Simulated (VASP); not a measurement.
# CdTe (F-43m) in VASP: settings compared

The runs below take CdTe through G0W0 quasiparticle levels, with PBEsol, LDA.

All numbers are computed with VASP 6.6.1; they aren't measurements. Logs are shortened: lines on timing, memory, paths and dates and some standing lists are left out, and cuts for length are marked.

### Step 1. The cell of the first run

The structure is cubic, space group F-43m (No. 216). Conventional cell: a = 6.560 Å, b = 6.560 Å, c = 6.560 Å, α = 90.00°, β = 90.00°, γ = 90.00°. Within 3.7 Å of Cd (site symmetry -43m) lie 4 Te at 2.84 Å. Within 3.7 Å of Te (site symmetry -43m) lie 4 Cd at 2.84 Å.

### Step 2. G0W0 quasiparticle levels, PBEsol

Input file POSCAR:

```
CdTe
1.0
    0.0000000000      3.2799012430      3.2799012430
    3.2799012430      0.0000000000      3.2799012430
    3.2799012430      3.2799012430      0.0000000000
Cd Te
1 1
Direct
    0.0000000000      0.0000000000      0.0000000000
    0.2500000000      0.2500000000      0.2500000000
```

Input file INCAR.step1:

```
SYSTEM = CdTe
PREC = Accurate
ENCUT = 500
EDIFF = 1E-8
ISMEAR = 0
SIGMA = 0.01
LREAL = .FALSE.
LASPH = .TRUE.
NELM = 80
ALGO = Normal
LWAVE = .TRUE.
LCHARG = .FALSE.
GGA = PS
```

Input file INCAR.step2:

```
SYSTEM = CdTe
PREC = Accurate
ENCUT = 500
EDIFF = 1E-8
ISMEAR = 0
SIGMA = 0.01
LREAL = .FALSE.
LASPH = .TRUE.
NELM = 1
ALGO = Exact
LWAVE = .TRUE.
LCHARG = .FALSE.
GGA = PS
NBANDS = 102
LOPTICS = .TRUE.
ISTART = 1
```

Input file INCAR.step3:

```
SYSTEM = CdTe
PREC = Accurate
ENCUT = 500
EDIFF = 1E-8
ISMEAR = 0
SIGMA = 0.01
LREAL = .FALSE.
LASPH = .TRUE.
ALGO = EVGW0
LWAVE = .FALSE.
LCHARG = .FALSE.
GGA = PS
NELMGW = 1
NBANDS = 102
ENCUTGW = 60.0
NOMEGA = 48
PRECFOCK = Fast
ISTART = 1
NBANDSGW = 17
```

Input file KPOINTS:

```
Automatic mesh
0
G
  2 2 2
  0 0 0
```

Potentials or basis: VASP PAW PBE potentials, release 64 (Cd_GW, Te_GW).

Run with:

```sh
$ cat potpaw_PBE.64/Cd_GW/POTCAR potpaw_PBE.64/Te_GW/POTCAR > POTCAR
$ cp INCAR.step1 INCAR
$ mpirun -np 1 vasp_std > vasp.out
$ cp INCAR.step2 INCAR
$ mpirun -np 1 vasp_std > vasp.out
$ cp INCAR.step3 INCAR
$ mpirun -np 1 vasp_std > vasp.out
```

OUTCAR:

```text
SYSTEM = CdTe
   PREC = Accurate
   ENCUT = 500
   EDIFF = 1E-8
   ISMEAR = 0
   LREAL = .FALSE.
   LASPH = .TRUE.
   GGA = PS
   NELMGW = 1
   ENCUTGW = 60.0
   PRECFOCK = Fast
   ISTART = 1

 ion  position               nearest neighbor table
   1  0.000  0.000  0.000-   2 2.84   2 2.84   2 2.84   2 2.84
   2  0.250  0.250  0.250-   1 2.84   1 2.84   1 2.84   1 2.84

  LATTYP: Found a face centered cubic cell.
 ALAT       =     6.5598024860

  Lattice vectors:

 A1 = (   0.0000000000,   3.2799012430,   3.2799012430)
 A2 = (   3.2799012430,   0.0000000000,   3.2799012430)
 A3 = (   3.2799012430,   3.2799012430,   0.0000000000)

Analysis of symmetry for initial positions (statically):
[... 5 lines left out ...]
 face centered cubic supercell.

 Subroutine GETGRP returns: Found 24 space group operations
 (whereof 24 operations were pure point group operations)
 out of a pool of 48 trial point group operations.

The static configuration has the point symmetry T_d .

Analysis of symmetry for dynamics (positions and initial velocities):
[... 5 lines left out ...]
 face centered cubic supercell.

 Subroutine GETGRP returns: Found 24 space group operations
 (whereof 24 operations were pure point group operations)
 out of a pool of 48 trial point group operations.

The dynamic configuration has the point symmetry T_d .

 Subroutine INISYM returns: Found 24 space group operations
 (whereof 24 operations are pure point group operations),
 and found     1 'primitive' translations

----------------------------------------------------------------------------------------

                                     Primitive cell

  volume of cell :      70.5687

  direct lattice vectors                    reciprocal lattice vectors
     0.000000000  3.279901243  3.279901243    -0.152443614  0.152443614  0.152443614
     3.279901243  0.000000000  3.279901243     0.152443614 -0.152443614  0.152443614
     3.279901243  3.279901243  0.000000000     0.152443614  0.152443614 -0.152443614

  length of vectors
     4.638480821  4.638480821  4.638480821     0.264040085  0.264040085  0.264040085

  position of ions in fractional coordinates (direct lattice)
     0.000000000  0.000000000  0.000000000
     0.250000000  0.250000000  0.250000000

  ion indices of the primitive-cell ions
   primitive index   ion index
                 1           1
                 2           2

----------------------------------------------------------------------------------------

 KPOINTS: Automatic mesh

Automatic generation of k-mesh.
 Grid dimensions read from file:
 generate k-points for:    2    2    2

 Generating k-lattice:

  Cartesian coordinates                     Fractional coordinates (reciprocal lattice)
    -0.076221807  0.076221807  0.076221807     0.500000000  0.000000000  0.000000000
     0.076221807 -0.076221807  0.076221807     0.000000000  0.500000000  0.000000000
     0.076221807  0.076221807 -0.076221807     0.000000000  0.000000000  0.500000000

  Length of vectors
     0.132020043  0.132020043  0.132020043

  Shift w.r.t. Gamma in fractional coordinates (k-lattice)
     0.000000000  0.000000000  0.000000000

 Subroutine IBZKPT returns following result:
 ===========================================

 Found      3 irreducible k-points:

 Following reciprocal coordinates:
            Coordinates               Weight
  0.000000  0.000000  0.000000      1.000000
  0.500000  0.000000  0.000000      4.000000
  0.500000  0.500000  0.000000      3.000000
   k-points           NKPTS =      3   k-points in BZ     NKDIM =      8   number of bands    NBANDS=    102
   number of dos      NEDOS =    301   number of ions     NIONS =      2
   total plane-waves  NPLWV =  46656
   dimension x,y,z NGX =    36 NGY =   36 NGZ =   36
   dimension x,y,z NGXF=    72 NGYF=   72 NGZF=   72
   ions per type =               1   1
   NGX,Y,Z   is equivalent  to a cutoff of  12.90, 12.90, 12.90 a.u.
   NGXF,Y,Z  is equivalent  to a cutoff of  25.81, 25.81, 25.81 a.u.
 SYSTEM =  CdTe
   PREC   = accura    normal or accurate (medium, high low for compatibility)
   ISTART =      1    job   : 0-new  1-cont  2-samecut
   ICHARG =      0    charge: 1-file 2-atom 10-const
   ISPIN  =      1    spin polarized calculation?
   LNONCOLLINEAR =      F non collinear calculations
   LSORBIT =      F    spin-orbit coupling
   LASPH  =      T    aspherical Exc in radial PAW
   ENCUT  =  500.0 eV  36.75 Ry    6.06 a.u.   8.46  8.46  8.46*2*pi/ulx,y,z
   NELM   =     60;   NELMIN=  2; NELMDL=  0     # of ELM steps
   EDIFF  = 0.1E-07   stopping-criterion for ELM
   LREAL  =      F    real-space projection
   EDIFFG = 0.1E-06   stopping-criterion for IOM
   NSW    =      0    number of steps for IOM
   IBRION =     -1    ionic relax: 0-MD 1-quasi-New 2-CG
   NFREE  =      0    steps in history (QN), initial steepest desc. (CG)
   ISIF   =      0    stress and relaxation
   ISYM   =      3    0-nonsym 1-usesym 2-fastsym
   POTIM  = 0.5000    time-step for ionic-motion
   TEBEG  =    0.0;   TEEND  =   0.0 temperature during run
   PSTRESS=    0.0 pullay stress
   NELECT =      18.0000    total number of electrons
   NUPDOWN=      -1.0000    fix difference up-down
   EMIN   =  10.00;   EMAX   =-10.00  energy-range for DOS
   EFERMI =   0.00;   METHOD = LEGACY
   ISMEAR =     0;   SIGMA  =   0.01  broadening in eV -4-tet -1-fermi 0-gaus
   EFERMI_NEDOS =   21; number of points for ismear=-14 and -15
   IALGO  =     38    algorithm
   IMIX   =      4    mixing-type and parameters
     AMIX     =   0.40;   BMIX     =  1.00
     AMIX_MAG =   1.60;   BMIX_MAG =  1.00
  volume/ion in A,a.u.               =      35.28       238.11
  Fermi-wavevector in a.u.,A,eV,Ry     =   1.038233  1.961976 14.666102  1.077928
  Thomas-Fermi vector in A             =   2.172708
   LORBIT       =      0    0 simple, 1 ext, 2 COOP (PROOUT), +10 PAW based schemes
   GGA     = PS    functional components
   LHFCALC =     T    Hartree Fock is set to
   PRECFOCK=fast      Normal, Fast or Accurate (Low or Medium for compatibility)
   ENCUT4O =  -1.0   cutoff for four orbital integrals eV
   NKREDX  =     1    reduce k-point grid by
   NKREDY  =     1    reduce k-point grid by
   NKREDZ  =     1    reduce k-point grid by
   AEXX    =    1.0000 exact exchange contribution
   HFSCREEN=    0.0000 screening length (either q_TF or 0.3 A-1)
   HFSCREENC=   0.0000 screening length for correlation (either q_TF or 0.3 A-1)
   ENCUTFOCK=  -1.0 apply spherical cutoff to Coloumb kernel
   IVDW    =     0    specifies the selected vdW correction
   LEPSILON=     F    determine dielectric tensor
   LRPA    =     F    only Hartree local field effects (RPA)
   LRPAFORCE           =     F    calculate RPA forces
   ENCUTGW             =  60.0    cutoff for response function in eV
   ENCUTGWSOFT         =  48.0    soft cutoff for Coulomb kernel in GW response function in eV
   ENCUTLF             =  -1.0    cutoff for local field effects
   NELMGW              =     1    number of iterations in solving QP/BSE equation
   NELMHF              =     1    number of iterations in the inner HF iteration
   NKREDLFX            =     1    NKREDLFY  =   1   NKREDLFZ  =   1
 non-spin polarized calculation
 Gauss-broadening in eV      SIGMA  =   0.01
  energy-cutoff  :      500.00
  volume of cell :       70.57
 maximum number of plane-waves:      1807
 NGX is ok and might be reduce to    36
  NGX = 18; NGY = 18; NGZ = 18
   NGX = 17   NGY = 17   NGZ = 17
 maximum number of plane-waves:        80
 NGX is ok and might be reduce to    14

 QP shifts <psi_nk| G(iteration)W_0 |psi_nk>: iteration 1
 for sc-GW calculations column KS-energies equals QP-energies in previous step
 and V_xc(KS)=  KS-energies - (<T + V_ion + V_H > + <T+V_H+V_ion>^1  + <V_x>^1)

 k-point   1 :       0.0000    0.0000    0.0000
  band No.  KS-energies  QP-energies   sigma(KS)   V_xc(KS)     V^pw_x(r,r')   Z            occupation Imag(sigma)

      1      -7.8446      -7.8103     -10.9609     -11.0126     -17.1188       0.6638       2.0000       1.0372
      2      -5.3724      -6.7933     -17.2785     -15.2670     -23.0741       0.7064       2.0000       0.5111
      3      -5.3724      -6.7933     -17.2785     -15.2670     -23.0741       0.7064       2.0000       0.5111
      4      -5.3724      -6.7933     -17.2785     -15.2670     -23.0741       0.7064       2.0000       0.5111
      5      -5.1578      -6.6087     -17.5245     -15.4698     -23.2313       0.7061       2.0000       0.4740
      6      -5.1578      -6.6087     -17.5245     -15.4698     -23.2313       0.7061       2.0000       0.4740
[... 9 lines left out ...]
     16      12.3226      12.5556      -8.5655      -8.8623      -3.8102       0.7850       0.0000      -0.2379
     17      12.9103      12.7337      -6.9096      -6.6857      -1.7703       0.7888       0.0000      -0.3277

 k-point   2 :       0.5000    0.0000    0.0000
  band No.  KS-energies  QP-energies   sigma(KS)   V_xc(KS)     V^pw_x(r,r')   Z            occupation Imag(sigma)

      1      -7.4822      -7.6535     -12.0911     -11.8312     -18.1052       0.6592       2.0000       0.8747
      2      -5.3189      -6.7495     -17.3488     -15.3282     -23.1291       0.7080       2.0000       0.5057
      3      -5.3189      -6.7495     -17.3488     -15.3282     -23.1291       0.7080       2.0000       0.5057
      4      -5.1486      -6.6059     -17.5463     -15.4942     -23.2643       0.7101       2.0000       0.4784
      5      -5.1486      -6.6059     -17.5463     -15.4942     -23.2643       0.7101       2.0000       0.4784
      6      -4.7824      -6.0726     -16.8529     -15.0782     -22.4465       0.7270       2.0000       0.5429
[... 9 lines left out ...]
     16      13.1576      13.3799      -8.2985      -8.5853      -3.1780       0.7750       0.0000      -0.3137
     17      14.0821      14.4504      -8.4916      -8.9754      -3.1937       0.7614       0.0000      -0.3551

 k-point   3 :       0.5000    0.5000    0.0000
  band No.  KS-energies  QP-energies   sigma(KS)   V_xc(KS)     V^pw_x(r,r')   Z            occupation Imag(sigma)

      1      -7.3755      -7.6202     -12.5003     -12.1313     -18.4894       0.6631       2.0000       0.8360
      2      -5.2427      -6.6716     -17.2772     -15.2548     -22.9608       0.7065       2.0000       0.4821
      3      -5.2322      -6.6916     -17.5263     -15.4797     -23.3054       0.7131       2.0000       0.5053
      4      -5.2322      -6.6916     -17.5263     -15.4797     -23.3054       0.7131       2.0000       0.5053
      5      -5.1304      -6.5830     -17.5607     -15.5129     -23.2777       0.7094       2.0000       0.4743
      6      -4.6331      -5.8413     -16.4845     -14.8494     -22.0110       0.7389       2.0000       0.5589
[... 9 lines left out ...]
     16      14.5312      14.7659      -8.5442      -8.8486      -3.5727       0.7713       0.0000      -0.3015
     17      14.5312      14.7659      -8.5442      -8.8486      -3.5727       0.7713       0.0000      -0.3015
```

Run time: 2 min. Hardware: 1 thread of Intel Xeon 8259CL, shared host; peak memory 0.61 GiB.

What came out:

```
Band gap on the k mesh, mean-field level : 0.41 eV, direct
Quasiparticle gap                        : 1.06 eV
Least direct quasiparticle gap           : 1.06 eV
```

Caveat: the k points lie up to 0.83 Å⁻¹ apart; screening cutoff and mesh are small and nothing is extrapolated, so the quasiparticle values aren't converged; spin-orbit coupling is left out, which moves the levels of the heavy elements.

(Continued in part 2 of 2.)

Checking the settings:

The output of one of the VASP runs behind these results (CdTe, GW on PBEsol, 2×2×2 mesh) holds a warning:

```
Automatic setting of frequency mesh for GW failed. Frequency mesh
properly not suitable for determining QP energies. Consider
increasing number of kpoints.
```

The frequency grid, with NOMEGA = 48 and OMEGAMAX left to VASP, is too coarse for a Kohn–Sham gap of 0.41 eV. The warning speaks of k-points, but it appears when OMEGAMAX/NOMEGA is more than about half the Kohn–Sham gap, and a denser frequency grid ends it on the same k mesh.

The run was repeated with these lines in the INCAR, all else as before:

```
NOMEGA = 160
OMEGAMAX = 30
```

The warning no longer appears. A third run, with NOMEGA = 256, tests whether that is enough.

|  | first run | second run | third run |
| --- | --- | --- | --- |
| quasiparticle gap (eV) | 1.06 | 1.04 | 1.06 |

Here the coarse grid did little harm: the three gaps lie within 0.02 eV. That could only be known by checking. The k mesh, the bands and the response cutoff are unchanged, so this says nothing about their convergence.

All runs used VASP 6.6.1, the later ones in a build with local bug fixes that don't change this comparison. The second took 56 s on one core of an Intel Xeon 6975P-C, on a shared host.
